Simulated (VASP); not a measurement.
# PbS (F-43m) in VASP: notebook, part 4 of 4

VASP 6.6.1. The steps go on from the part before.

### 5 G0W0 quasiparticle levels, PBE

POSCAR

```
PbS
1.0
    0.0000000000      3.3009775035      3.3009775035
    3.3009775035      0.0000000000      3.3009775035
    3.3009775035      3.3009775035      0.0000000000
Pb S
1 1
Direct
    0.0000000000      0.0000000000      0.0000000000
    0.2500000000      0.2500000000      0.2500000000
```

INCAR.step1

```
ALGO = Normal
EDIFF = 1E-8
ENCUT = 500
GGA = PE
ISMEAR = 0
LASPH = T
LCHARG = F
LREAL = F
LWAVE = T
NELM = 100
PREC = Accurate
SIGMA = 0.01
```

INCAR.step2

```
ALGO = Exact
EDIFF = 1E-8
ENCUT = 500
GGA = PE
ISMEAR = 0
ISTART = 1
LASPH = T
LCHARG = F
LOPTICS = T
LREAL = F
LWAVE = T
NBANDS = 41
NELM = 1
PREC = Accurate
SIGMA = 0.01
```

INCAR.step3

```
ALGO = EVGW0
EDIFF = 1E-8
ENCUT = 500
ENCUTGW = 60
GGA = PE
ISMEAR = 0
ISTART = 1
LASPH = T
LCHARG = F
LREAL = F
LWAVE = F
NBANDS = 41
NBANDSGW = 19
NELMGW = 1
NOMEGA = 48
PREC = Accurate
PRECFOCK = Fast
SIGMA = 0.01
```

KPOINTS

```
k-points
0
Gamma
  4 4 4
```

Potentials or basis: VASP PAW PBE potentials, release 64 (Pb_d_GW, S_GW).

Started as:

```bash
> cat potpaw_PBE.64/Pb_d_GW/POTCAR potpaw_PBE.64/S_GW/POTCAR > POTCAR
> cp INCAR.step1 INCAR
> mpirun -np 1 vasp_std > vasp.out
> cp INCAR.step2 INCAR
> mpirun -np 1 vasp_std > vasp.out
> cp INCAR.step3 INCAR
> mpirun -np 1 vasp_std > vasp.out
```

OUTCAR:

```text
EDIFF = 1E-8
   ENCUT = 500
   ENCUTGW = 60
   GGA = PE
   ISMEAR = 0
   ISTART = 1
   LASPH = T
   LREAL = F
   NELMGW = 1
   PREC = Accurate
   PRECFOCK = Fast

 ion  position               nearest neighbor table
   1  0.000  0.000  0.000-
   2  0.250  0.250  0.250-

  LATTYP: Found a face centered cubic cell.
 ALAT       =     6.6019550070

  Lattice vectors:

 A1 = (   0.0000000000,   3.3009775035,   3.3009775035)
 A2 = (   3.3009775035,   0.0000000000,   3.3009775035)
 A3 = (   3.3009775035,   3.3009775035,   0.0000000000)

Analysis of symmetry for initial positions (statically):
=====================================================================
 Subroutine PRICEL returns:
 Original cell was already a primitive cell.

 Routine SETGRP: Setting up the symmetry group for a
 face centered cubic supercell.

 Subroutine GETGRP returns: Found 24 space group operations
 (whereof 24 operations were pure point group operations)
 out of a pool of 48 trial point group operations.

The static configuration has the point symmetry T_d .

Analysis of symmetry for dynamics (positions and initial velocities):
=====================================================================
 Subroutine PRICEL returns:
 Original cell was already a primitive cell.

 Routine SETGRP: Setting up the symmetry group for a
 face centered cubic supercell.

 Subroutine GETGRP returns: Found 24 space group operations
 (whereof 24 operations were pure point group operations)
 out of a pool of 48 trial point group operations.

The dynamic configuration has the point symmetry T_d .

 Subroutine INISYM returns: Found 24 space group operations
 (whereof 24 operations are pure point group operations),
 and found     1 'primitive' translations

----------------------------------------------------------------------------------------

                                     Primitive cell

  volume of cell :      71.9379

  direct lattice vectors                    reciprocal lattice vectors
     0.000000000  3.300977503  3.300977503    -0.151470284  0.151470284  0.151470284
     3.300977503  0.000000000  3.300977503     0.151470284 -0.151470284  0.151470284
     3.300977503  3.300977503  0.000000000     0.151470284  0.151470284 -0.151470284

  length of vectors
     4.668287155  4.668287155  4.668287155     0.262354228  0.262354228  0.262354228

  position of ions in fractional coordinates (direct lattice)
     0.000000000  0.000000000  0.000000000
     0.250000000  0.250000000  0.250000000

  ion indices of the primitive-cell ions
   primitive index   ion index
                 1           1
                 2           2

----------------------------------------------------------------------------------------

 KPOINTS: k-points

Automatic generation of k-mesh.
 Grid dimensions read from file:
 generate k-points for:    4    4    4

 Generating k-lattice:

  Cartesian coordinates                     Fractional coordinates (reciprocal lattice)
    -0.037867571  0.037867571  0.037867571     0.250000000  0.000000000  0.000000000
     0.037867571 -0.037867571  0.037867571     0.000000000  0.250000000  0.000000000
     0.037867571  0.037867571 -0.037867571     0.000000000  0.000000000  0.250000000

  Length of vectors
     0.065588557  0.065588557  0.065588557

  Shift w.r.t. Gamma in fractional coordinates (k-lattice)
     0.000000000  0.000000000  0.000000000

 Subroutine IBZKPT returns following result:
 ===========================================

 Found      8 irreducible k-points:

 Following reciprocal coordinates:
            Coordinates               Weight
  0.000000  0.000000  0.000000      1.000000
  0.250000  0.000000  0.000000      8.000000
  0.500000  0.000000  0.000000      4.000000
  0.250000  0.250000  0.000000      6.000000
  0.500000  0.250000  0.000000     24.000000
 -0.250000  0.250000  0.000000     12.000000
  0.500000  0.500000  0.000000      3.000000
 -0.250000  0.500000  0.250000      6.000000
   k-points           NKPTS =      8   k-points in BZ     NKDIM =     64   number of bands    NBANDS=     41
   number of dos      NEDOS =    301   number of ions     NIONS =      2
   total plane-waves  NPLWV =  46656
   dimension x,y,z NGX =    36 NGY =   36 NGZ =   36
   dimension x,y,z NGXF=    72 NGYF=   72 NGZF=   72
   ions per type =               1   1
   NGX,Y,Z   is equivalent  to a cutoff of  12.82, 12.82, 12.82 a.u.
   NGXF,Y,Z  is equivalent  to a cutoff of  25.64, 25.64, 25.64 a.u.
 SYSTEM =  unknown system
   PREC   = accura    normal or accurate (medium, high low for compatibility)
   ISTART =      1    job   : 0-new  1-cont  2-samecut
   ICHARG =      0    charge: 1-file 2-atom 10-const
   ISPIN  =      1    spin polarized calculation?
   LNONCOLLINEAR =      F non collinear calculations
   LSORBIT =      F    spin-orbit coupling
   LASPH  =      T    aspherical Exc in radial PAW
   ENCUT  =  500.0 eV  36.75 Ry    6.06 a.u.   8.51  8.51  8.51*2*pi/ulx,y,z
   NELM   =     60;   NELMIN=  2; NELMDL=  0     # of ELM steps
   EDIFF  = 0.1E-07   stopping-criterion for ELM
   LREAL  =      F    real-space projection
   EDIFFG = 0.1E-06   stopping-criterion for IOM
   NSW    =      0    number of steps for IOM
   IBRION =     -1    ionic relax: 0-MD 1-quasi-New 2-CG
   NFREE  =      0    steps in history (QN), initial steepest desc. (CG)
   ISIF   =      0    stress and relaxation
   ISYM   =      3    0-nonsym 1-usesym 2-fastsym
   POTIM  = 0.5000    time-step for ionic-motion
   TEBEG  =    0.0;   TEEND  =   0.0 temperature during run
   PSTRESS=    0.0 pullay stress
   NELECT =      22.0000    total number of electrons
   NUPDOWN=      -1.0000    fix difference up-down
   EMIN   =  10.00;   EMAX   =-10.00  energy-range for DOS
   EFERMI =   0.00;   METHOD = LEGACY
   ISMEAR =     0;   SIGMA  =   0.01  broadening in eV -4-tet -1-fermi 0-gaus
   EFERMI_NEDOS =   21; number of points for ismear=-14 and -15
   IALGO  =     38    algorithm
   IMIX   =      4    mixing-type and parameters
     AMIX     =   0.40;   BMIX     =  1.00
     AMIX_MAG =   1.60;   BMIX_MAG =  1.00
  volume/ion in A,a.u.               =      35.97       242.73
  Fermi-wavevector in a.u.,A,eV,Ry     =   1.102969  2.084308 16.552029  1.216540
  Thomas-Fermi vector in A             =   2.239420
   LORBIT       =      0    0 simple, 1 ext, 2 COOP (PROOUT), +10 PAW based schemes
   GGA     = PE    functional components
   LHFCALC =     T    Hartree Fock is set to
   PRECFOCK=fast      Normal, Fast or Accurate (Low or Medium for compatibility)
   ENCUT4O =  -1.0   cutoff for four orbital integrals eV
   NKREDX  =     1    reduce k-point grid by
   NKREDY  =     1    reduce k-point grid by
   NKREDZ  =     1    reduce k-point grid by
   AEXX    =    1.0000 exact exchange contribution
   HFSCREEN=    0.0000 screening length (either q_TF or 0.3 A-1)
   HFSCREENC=   0.0000 screening length for correlation (either q_TF or 0.3 A-1)
   ENCUTFOCK=  -1.0 apply spherical cutoff to Coloumb kernel
   IVDW    =     0    specifies the selected vdW correction
   LEPSILON=     F    determine dielectric tensor
   LRPA    =     F    only Hartree local field effects (RPA)
   LRPAFORCE           =     F    calculate RPA forces
   ENCUTGW             =  60.0    cutoff for response function in eV
   ENCUTGWSOFT         =  48.0    soft cutoff for Coulomb kernel in GW response function in eV
   ENCUTLF             =  -1.0    cutoff for local field effects
   NELMGW              =     1    number of iterations in solving QP/BSE equation
   NELMHF              =     1    number of iterations in the inner HF iteration
   NKREDLFX            =     1    NKREDLFY  =   1   NKREDLFZ  =   1
 non-spin polarized calculation
 Gauss-broadening in eV      SIGMA  =   0.01
  energy-cutoff  :      500.00
  volume of cell :       71.94
 maximum number of plane-waves:      1850
 NGX is ok and might be reduce to    36
  NGX = 20; NGY = 20; NGZ = 20
   NGX = 17   NGY = 17   NGZ = 17
 maximum number of plane-waves:        84
 NGX is ok and might be reduce to    14

 QP shifts <psi_nk| G(iteration)W_0 |psi_nk>: iteration 1
 for sc-GW calculations column KS-energies equals QP-energies in previous step
 and V_xc(KS)=  KS-energies - (<T + V_ion + V_H > + <T+V_H+V_ion>^1  + <V_x>^1)

 k-point   1 :       0.0000    0.0000    0.0000
  band No.  KS-energies  QP-energies   sigma(KS)   V_xc(KS)     V^pw_x(r,r')   Z            occupation Imag(sigma)

      1    -137.8932    -166.4555     -30.4440       5.4463     -36.1634       0.7958       2.0000       1.2068
      2     -15.2137     -24.1027     -20.7461      -9.8763     -25.2870       0.8178       2.0000       1.1707
      3     -15.2137     -24.1027     -20.7461      -9.8763     -25.2870       0.8178       2.0000       1.1707
      4     -15.2137     -24.1027     -20.7461      -9.8763     -25.2870       0.8178       2.0000       1.1707
      5     -15.1772     -24.0754     -20.7506      -9.8530     -25.2606       0.8165       2.0000       1.1331
      6     -15.1772     -24.0754     -20.7506      -9.8530     -25.2606       0.8165       2.0000       1.1331
[... 11 lines left out ...]
     18      11.0242      11.9023      -5.1774      -6.1780      -1.9556       0.8776       0.0000      -0.9735
     19      11.0242      11.9023      -5.1774      -6.1780      -1.9556       0.8776       0.0000      -0.9735

 k-point   2 :       0.2500    0.0000    0.0000
  band No.  KS-energies  QP-energies   sigma(KS)   V_xc(KS)     V^pw_x(r,r')   Z            occupation Imag(sigma)

      1    -137.8932    -166.4864     -30.4440       5.4461     -36.1634       0.7967       2.0000       1.2068
      2     -15.2294     -24.0511     -20.6916      -9.8981     -25.2648       0.8173       2.0000       1.1931
      3     -15.2076     -24.0964     -20.7530      -9.8762     -25.2910       0.8172       2.0000       1.1667
      4     -15.2076     -24.0964     -20.7530      -9.8762     -25.2910       0.8172       2.0000       1.1667
      5     -15.1760     -24.0580     -20.7538      -9.8539     -25.2649       0.8149       2.0000       1.1341
      6     -15.1760     -24.0580     -20.7538      -9.8539     -25.2649       0.8149       2.0000       1.1341
[... 129 lines left out ...]
 k-point   8 :      -0.2500    0.5000    0.2500
  band No.  KS-energies  QP-energies   sigma(KS)   V_xc(KS)     V^pw_x(r,r')   Z            occupation Imag(sigma)

      1    -137.8930    -166.4010     -30.4440       5.4477     -36.1633       0.7943       2.0000       1.2068
      2     -15.2575     -24.0036     -20.6165      -9.9335     -25.2383       0.8187       2.0000       1.2311
      3     -15.1986     -24.0804     -20.7595      -9.8742     -25.2941       0.8159       2.0000       1.1582
      4     -15.1877     -24.0699     -20.7721      -9.8745     -25.3015       0.8151       2.0000       1.1555
      5     -15.1802     -24.0765     -20.7520      -9.8562     -25.2679       0.8165       2.0000       1.1381
      6     -15.1723     -24.0509     -20.7587      -9.8540     -25.2694       0.8142       2.0000       1.1339
[... 11 lines left out ...]
     18      11.0258      12.6995      -7.0846      -9.0316      -3.8749       0.8597       0.0000      -0.9238
     19      13.4531      15.4108      -6.9566      -9.2037      -3.5443       0.8712       0.0000      -1.1696
```

Run time: 8.4 min. Hardware: 1 thread of Intel Xeon 8259CL, shared host; peak memory 0.94 GiB.

Results:

```yaml
Band_gap_on_the_k_mesh_mean-field_level: 0.80 eV, indirect (least direct gap 1.27 eV)
Quasiparticle_gap: 1.66 eV
Least_direct_quasiparticle_gap: 2.36 eV
```

Mean-field levels at points of the mesh, in eV from the valence-band top:
```csv
k point,band 7,band 8,band 9,band 10,band 11,band 12,band 13,band 14,band 15
"(0.00, 0.00, 0.00)",-12.62,-5.95,-1.73,-1.73,-1.73,2.49,2.49,2.49,5.30
"(0.50, 0.00, 0.00)",-11.89,-7.71,-2.24,-2.24,-1.92,3.20,3.20,3.60,7.07
"(0.50, 0.50, 0.00)",-11.60,-8.11,-2.93,-2.93,-0.47,0.80,5.09,5.09,5.99
```

Caveat: screening cutoff and mesh are small and nothing is extrapolated, so the quasiparticle values aren't converged; spin-orbit coupling is left out, which moves the levels of the heavy elements.

Follow-up:

The output of one of the VASP runs behind these results (PbS, GW on PBE, 4×4×4 mesh) holds a warning:

```
Automatic setting of frequency mesh for GW failed. Frequency mesh
properly not suitable for determining QP energies. Consider
increasing number of kpoints.
```

The frequency grid, with NOMEGA = 48 and OMEGAMAX left to VASP, is too coarse for a Kohn–Sham gap of 0.80 eV. The warning speaks of k-points, but it appears when OMEGAMAX/NOMEGA is more than about half the Kohn–Sham gap, and a denser frequency grid ends it on the same k mesh.

The run was repeated with these lines in the INCAR, and nothing else changed:

```
NOMEGA = 96
OMEGAMAX = 30
```

The warning no longer appears. A third run, with NOMEGA = 192, tests whether that is enough.

|  | first run | second run | third run |
| --- | --- | --- | --- |
| quasiparticle gap (eV) | 1.66 | 0.91 | 0.88 |
| least direct quasiparticle gap (eV) | 2.36 | 1.56 | 1.53 |

The coarse grid made the gap 0.75 eV wider than the second run's. Refining further moves it by only 0.03 eV, so about 0.88 eV is the value to keep from these settings. The k mesh, the bands and the response cutoff are unchanged, so this says nothing about their convergence.

All runs used VASP 6.6.1, the later ones in a build with local bug fixes that don't change this comparison. The second took 200 s on one core of an Intel Xeon Platinum 8259CL, on a shared host.
